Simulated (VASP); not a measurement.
# Te2Mo: what moves the LDA gap besides the functional, part 2 of 2

Aim: test what besides the functional moves the gap of Te2Mo. The starting structure is a measured crystal structure from the Crystallography Open Database. Cell and atoms stay as given unless a step says otherwise.

VASP 6.6.1.

Results so far: reference 0.704 eV; cell and atoms relaxed by LDA 0.633 eV.

The database entry behind the starting cell has ideal inner coordinates that were not refined, so it need not match the best structure at ambient conditions.

**4. Bands with no band path**

Level of this step: LDA, spin-polarised from an antiferromagnetic start; plane waves and PAW (Te, Mo_sv) (VASP).

Against step 2 the input has no band path (also changed: NBANDS).

Input file INCAR:

```
SYSTEM = Te2Mo
PREC = Accurate
ENCUT = 350
EDIFF = 1E-06
NELM = 100
ISMEAR = 0
SIGMA = 0.03
LREAL = .FALSE.
ALGO = Normal
GGA = CA
NBANDS = 35
ISPIN = 2
MAGMOM = 0 0 0 0 1 -1
LMAXMIX = 4
LORBIT = 11
LWAVE = .FALSE.
LCHARG = .FALSE.
KPAR = 4
```

Input file POSCAR:

```
Te2Mo
1.0
    3.5190000000      0.0000000000      0.0000000000
   -1.7595000000      3.0475433959      0.0000000000
    0.0000000000      0.0000000000     13.9640000000
Te Mo
4 2
Direct
    0.6666666667      0.3333333333      0.3750000000
    0.3333333333      0.6666666667      0.8750000000
    0.6666666667      0.3333333333      0.1250000000
    0.3333333333      0.6666666667      0.6250000000
    0.6666666667      0.3333333333      0.7500000000
    0.3333333333      0.6666666667      0.2500000000
```

Input file KPOINTS:

```
Automatic mesh
0
Gamma
8 8 2
0 0 0
```

PAW data sets: Te and Mo_sv (LDA family, release 64).

Run with:

```bash
> mpirun -np 4 vasp_std
```

What it wrote:

```text
[... set-up lines as in an earlier step ...]
 entering main loop
       N       E                     dE             d eps       ncg     rms          rms(c)
DAV:   1     0.306066367955E+03    0.30607E+03   -0.22476E+04  3440   0.976E+02
DAV:   2    -0.245024983966E+02   -0.33057E+03   -0.31968E+03  3434   0.279E+02
DAV:   3    -0.418743454096E+02   -0.17372E+02   -0.17043E+02  3368   0.551E+01
DAV:   4    -0.422661488450E+02   -0.39180E+00   -0.39078E+00  3372   0.835E+00
[...]
DAV:  14    -0.411793735373E+02   -0.84195E-04   -0.86523E-05  3263   0.493E-02    0.309E-02
DAV:  15    -0.411793778898E+02   -0.43525E-05   -0.10538E-05  2939   0.139E-02    0.129E-02
DAV:  16    -0.411793776022E+02    0.28759E-06   -0.17024E-06  1877   0.782E-03
   1 F= -.41179378E+02 E0= -.41179378E+02  d E =-.343645E-15  mag=    -0.0000
```

The job ended after 39 s (4 MPI ranks of AMD EPYC 7R43, shared host; peak memory 0.84 GiB; 2.5 min of CPU time).

From OUTCAR (step 4):

```text
  Total       -0.8069304     -0.8069304      2.9270197      0.0000000      0.0000000      0.0000000
  in kB       -8.6331172     -8.6331172     31.3153470      0.0000000      0.0000000      0.0000000
  external PRESSURE =       4.6830376 kB  Pullay stress =       0.0000000 kB

 POSITION                                       TOTAL-FORCE (eV/Angst)
 -----------------------------------------------------------------------------------
      1.75950      1.01585      5.23650         0.000000     -0.000000      0.606658
     -0.00000      2.03170     12.21850        -0.000000      0.000000      0.606658
      1.75950      1.01585      1.74550         0.000000     -0.000000     -0.606658
     -0.00000      2.03170      8.72750        -0.000000      0.000000     -0.606658
      1.75950      1.01585     10.47300         0.000000     -0.000000      0.000000
     -0.00000      2.03170      3.49100        -0.000000      0.000000      0.000000
 -----------------------------------------------------------------------------------
    total drift:                               -0.000000      0.000000     -0.000000

  FREE ENERGIE OF THE ION-ELECTRON SYSTEM (eV)
  ---------------------------------------------------
  free  energy   TOTEN  =       -41.1793776022 eV

  energy  without entropy=      -41.1793776022  energy(sigma->0) =      -41.17937760

 magnetization (x)
# of ion       s       p       d       tot
------------------------------------------
    1        0.000   0.000  -0.000   0.000
    2       -0.000  -0.000   0.000  -0.000
    3        0.000   0.000  -0.000   0.000
    4       -0.000  -0.000   0.000  -0.000
    5        0.000   0.000  -0.000   0.000
    6       -0.000  -0.000   0.000  -0.000
--------------------------------------------------
tot          0.000   0.000   0.000   0.000

[... 1 part as in an earlier step ...]

[... 2 further parts left out ...]
[key lines of the parts left out:]
E-fermi :   8.2504
```

With no band path the gap is 0.787 eV, +0.082 eV from the reference, read on the mesh alone.

**5. Bands with a cutoff of 500 eV**

Against step 2 the input has ENCUT = 500.

INCAR, as its differences from that of step 4:

```diff
@@ -2,3 +2,3 @@
 PREC = Accurate
-ENCUT = 350
+ENCUT = 500
 EDIFF = 1E-06
@@ -10,3 +10,3 @@
 GGA = CA
-NBANDS = 35
+NBANDS = 45
 ISPIN = 2
```

POSCAR is that of step 4.

KPOINTS is that of step 4.

Input file KPOINTS_OPT:

```
Line mode
8
Line-mode
Reciprocal
  0.00000000   0.00000000   0.00000000 GAMMA
  0.50000000   0.00000000   0.00000000 M

  0.50000000   0.00000000   0.00000000 M
  0.33333333   0.33333333   0.00000000 K

  0.33333333   0.33333333   0.00000000 K
  0.00000000   0.00000000   0.00000000 GAMMA

  0.00000000   0.00000000   0.00000000 GAMMA
  0.00000000   0.00000000   0.50000000 A

  0.00000000   0.00000000   0.50000000 A
  0.50000000   0.00000000   0.50000000 L

  0.50000000   0.00000000   0.50000000 L
  0.33333333   0.33333333   0.50000000 H

  0.33333333   0.33333333   0.50000000 H
  0.00000000   0.00000000   0.50000000 A

  0.50000000   0.00000000   0.50000000 L
  0.50000000   0.00000000   0.00000000 M

  0.33333333   0.33333333   0.00000000 K
  0.33333333   0.33333333   0.50000000 H
```

Run with:

```bash
> mpirun -np 4 vasp_std
```

What it wrote:

```text
[... set-up lines as in an earlier step ...]
 entering main loop
       N       E                     dE             d eps       ncg     rms          rms(c)
DAV:   1     0.397280365347E+03    0.39728E+03   -0.25389E+04  3976   0.100E+03
DAV:   2    -0.221703819477E+02   -0.41945E+03   -0.40049E+03  4190   0.274E+02
DAV:   3    -0.419288057527E+02   -0.19758E+02   -0.19424E+02  4237   0.543E+01
DAV:   4    -0.422740348587E+02   -0.34523E+00   -0.34488E+00  4141   0.716E+00
[...]
DAV:  14    -0.411841146909E+02   -0.63108E-04   -0.19784E-05  4395   0.208E-02    0.325E-02
DAV:  15    -0.411841182721E+02   -0.35812E-05   -0.13562E-05  4295   0.189E-02    0.837E-03
DAV:  16    -0.411841185290E+02   -0.25683E-06   -0.13827E-06  2452   0.458E-03
   1 F= -.41184119E+02 E0= -.41184119E+02  d E =-.496399E-45  mag=    -0.0000
 Start KPOINTS_OPT (optional k-point list driver)
k-point batch [1-20\72]
       N       E                     dE             ncg
DAV:   1     0.430833299460E+03   -0.27151E+05     3992
DAV:   2    -0.782906168322E+04   -0.82599E+04     4210
DAV:   3    -0.819947046279E+04   -0.37041E+03     4218
DAV:   4    -0.820563885879E+04   -0.61684E+01     4183
DAV:   5    -0.820580321782E+04   -0.16436E+00     4163
DAV:   6    -0.820580937605E+04   -0.61582E-02     4228
DAV:   7    -0.820580968826E+04   -0.31221E-03     4201
DAV:   8    -0.820580970492E+04   -0.16664E-04     3522
DAV:   9    -0.820580970578E+04   -0.85604E-06     2648
[...]
k-point batch [61-72\72]
       N       E                     dE             ncg
DAV:   1     0.825965201178E+04   -0.22391E+05     2472
DAV:   2     0.349404193588E+04   -0.47656E+04     2512
DAV:   3     0.327402970759E+04   -0.22001E+03     2500
DAV:   4     0.327046960354E+04   -0.35601E+01     2444
DAV:   5     0.327037465500E+04   -0.94949E-01     2452
DAV:   6     0.327037060203E+04   -0.40530E-02     2484
DAV:   7     0.327037040313E+04   -0.19890E-03     2478
DAV:   8     0.327037039300E+04   -0.10125E-04     1942
DAV:   9     0.327037039245E+04   -0.55570E-06     1521
```

Run time: 3.5 min. Hardware: 4 MPI ranks; peak memory 1.8 GiB.

Parts of OUTCAR (step 5):

```text
  Total       -0.5342287     -0.5342287      3.1999247      0.0000000      0.0000000     -0.0000000
  in kB       -5.7155601     -5.7155601     34.2350791      0.0000000      0.0000000     -0.0000000
  external PRESSURE =       7.6013197 kB  Pullay stress =       0.0000000 kB

 POSITION                                       TOTAL-FORCE (eV/Angst)
 -----------------------------------------------------------------------------------
      1.75950      1.01585      5.23650         0.000000     -0.000000      0.603133
     -0.00000      2.03170     12.21850         0.000000     -0.000000      0.603133
      1.75950      1.01585      1.74550         0.000000     -0.000000     -0.603133
     -0.00000      2.03170      8.72750         0.000000     -0.000000     -0.603133
      1.75950      1.01585     10.47300        -0.000000      0.000000      0.000000
     -0.00000      2.03170      3.49100        -0.000000     -0.000000      0.000000
 -----------------------------------------------------------------------------------
    total drift:                               -0.000000      0.000000     -0.000000

  FREE ENERGIE OF THE ION-ELECTRON SYSTEM (eV)
  ---------------------------------------------------
  free  energy   TOTEN  =       -41.1841185290 eV

  energy  without entropy=      -41.1841185290  energy(sigma->0) =      -41.18411853

 magnetization (x)
# of ion       s       p       d       tot
------------------------------------------
    1        0.000   0.000  -0.000   0.000
    2       -0.000  -0.000   0.000  -0.000
    3        0.000   0.000  -0.000   0.000
    4       -0.000  -0.000   0.000  -0.000
    5        0.000  -0.000  -0.000  -0.000
    6       -0.000   0.000   0.000   0.000
--------------------------------------------------
tot          0.000   0.000   0.000   0.000

[... 1 part as in an earlier step ...]

[... 2 further parts left out ...]
[key lines of the parts left out:]
E-fermi :   8.3875
```

With a cutoff of 500 eV the gap is 0.704 eV, +0.000 eV from the reference.

**6. Bands with a 10×10×2 mesh**

Against step 2 the input has a 10×10×2 mesh.

INCAR, as its differences from that of step 5:

```diff
@@ -2,3 +2,3 @@
 PREC = Accurate
-ENCUT = 500
+ENCUT = 350
 EDIFF = 1E-06
```

POSCAR is that of step 5.

Input file KPOINTS:

```
Automatic mesh
0
Gamma
10 10 2
0 0 0
```

KPOINTS_OPT is that of step 5.

Run with:

```bash
> mpirun -np 4 vasp_std
```

What it wrote:

```text
[... set-up lines as in an earlier step ...]
 entering main loop
       N       E                     dE             d eps       ncg     rms          rms(c)
DAV:   1     0.307345716068E+03    0.30735E+03   -0.21570E+04  5872   0.758E+02
DAV:   2    -0.268122232903E+02   -0.33416E+03   -0.31912E+03  6001   0.236E+02
DAV:   3    -0.420094829953E+02   -0.15197E+02   -0.14983E+02  5907   0.453E+01
DAV:   4    -0.422698278525E+02   -0.26034E+00   -0.26018E+00  5944   0.600E+00
[...]
DAV:  14    -0.411803623248E+02   -0.61735E-04   -0.19569E-05  6129   0.208E-02    0.331E-02
DAV:  15    -0.411803654133E+02   -0.30885E-05   -0.13944E-05  5978   0.193E-02    0.842E-03
DAV:  16    -0.411803657184E+02   -0.30508E-06   -0.13715E-06  3384   0.452E-03
   1 F= -.41180366E+02 E0= -.41180366E+02  d E =-.755430E-36  mag=    -0.0000
 Start KPOINTS_OPT (optional k-point list driver)
k-point batch [1-28\72]
       N       E                     dE             ncg
DAV:   1    -0.144975461120E+04   -0.25785E+05     5880
DAV:   2    -0.109702821169E+05   -0.95205E+04     6059
DAV:   3    -0.113909353536E+05   -0.42065E+03     5882
DAV:   4    -0.113981851620E+05   -0.72498E+01     5899
[...]
DAV:   8    -0.113984134780E+05   -0.19034E-04     4726
DAV:   9    -0.113984134791E+05   -0.10660E-05     3752
DAV:  10    -0.113984134792E+05   -0.10812E-06     3425
[...]
k-point batch [57-72\72]
       N       E                     dE             ncg
DAV:   1     0.117825111717E+05   -0.25852E+05     3384
DAV:   2     0.662618013532E+04   -0.51563E+04     3408
DAV:   3     0.638351575668E+04   -0.24266E+03     3261
DAV:   4     0.637957899995E+04   -0.39368E+01     3269
DAV:   5     0.637947287646E+04   -0.10612E+00     3249
DAV:   6     0.637946846483E+04   -0.44116E-02     3322
DAV:   7     0.637946825633E+04   -0.20850E-03     3268
DAV:   8     0.637946824612E+04   -0.10208E-04     2451
DAV:   9     0.637946824561E+04   -0.51034E-06     1912
```

It took 2.5 min on 4 MPI ranks; peak memory 1.5 GiB.

From OUTCAR (step 6):

```text
  Total       -0.8057834     -0.8057834      2.9322275     -0.0000000     -0.0000000      0.0000000
  in kB       -8.6208461     -8.6208461     31.3710632     -0.0000000     -0.0000000      0.0000000
  external PRESSURE =       4.7097903 kB  Pullay stress =       0.0000000 kB

 POSITION                                       TOTAL-FORCE (eV/Angst)
 -----------------------------------------------------------------------------------
      1.75950      1.01585      5.23650        -0.000000     -0.000000      0.606586
     -0.00000      2.03170     12.21850        -0.000000     -0.000000      0.606586
      1.75950      1.01585      1.74550        -0.000000     -0.000000     -0.606586
     -0.00000      2.03170      8.72750        -0.000000     -0.000000     -0.606586
      1.75950      1.01585     10.47300         0.000000      0.000000     -0.000000
     -0.00000      2.03170      3.49100        -0.000000      0.000000     -0.000000
 -----------------------------------------------------------------------------------
    total drift:                               -0.000000      0.000000     -0.000000

  FREE ENERGIE OF THE ION-ELECTRON SYSTEM (eV)
  ---------------------------------------------------
  free  energy   TOTEN  =       -41.1803657184 eV

  energy  without entropy=      -41.1803657184  energy(sigma->0) =      -41.18036572

[... 2 parts as in an earlier step ...]

[... 2 further parts left out ...]
[key lines of the parts left out:]
E-fermi :   8.3531
```

With a 10×10×2 mesh the gap is 0.697 eV, -0.007 eV from the reference.

**7. The runs compared**

```tsv
run	gap (eV)	change (eV)	core minutes
reference	0.704	-	9.8
cell and atoms relaxed by LDA	0.633	-0.072	8.2
no band path	0.787	0.082	2.6
a cutoff of 500 eV	0.704	0.0	14.1
a 10×10×2 mesh	0.697	-0.007	10.1
```

Core minutes are wall time times ranks of the run shown, on a shared host.

**8. Outcome**

```yaml
reference_gap: 0.704 eV
gap_with_cell_and_atoms_relaxed_by_lda: 0.633 eV
gap_with_no_band_path: 0.787 eV
gap_with_a_cutoff_of_500_ev: 0.704 eV
gap_with_a_10x10x2_mesh: 0.697 eV
```

What this shows: Among the runs that read a gap along the path, the one with cell and atoms relaxed by LDA moves it most, by -0.072 eV. On finer settings it changes by +0.000 eV with a cutoff of 500 eV and -0.007 eV with a 10×10×2 mesh, not denser along every axis. Read on the mesh alone, without a band path, the gap comes out +0.082 eV from the reference: such a gap is an upper bound, and here at least one band edge lies off the mesh points. The functional's own error isn't tested here. Further runs on this material are not shown.

[Lines on the potential files, build, host, timing and source positions are cut from VASP's logs without a mark.]

[Logs are printed without paths, hosts, clocks, repeated set-up lines and the standing remarks that a program may print on its own settings, such as how far it seeks lower states.]

[Hosts, paths, dates, database ids (printed as entryN), source tags and the programs' standing remarks are cut or masked in the printed files.]
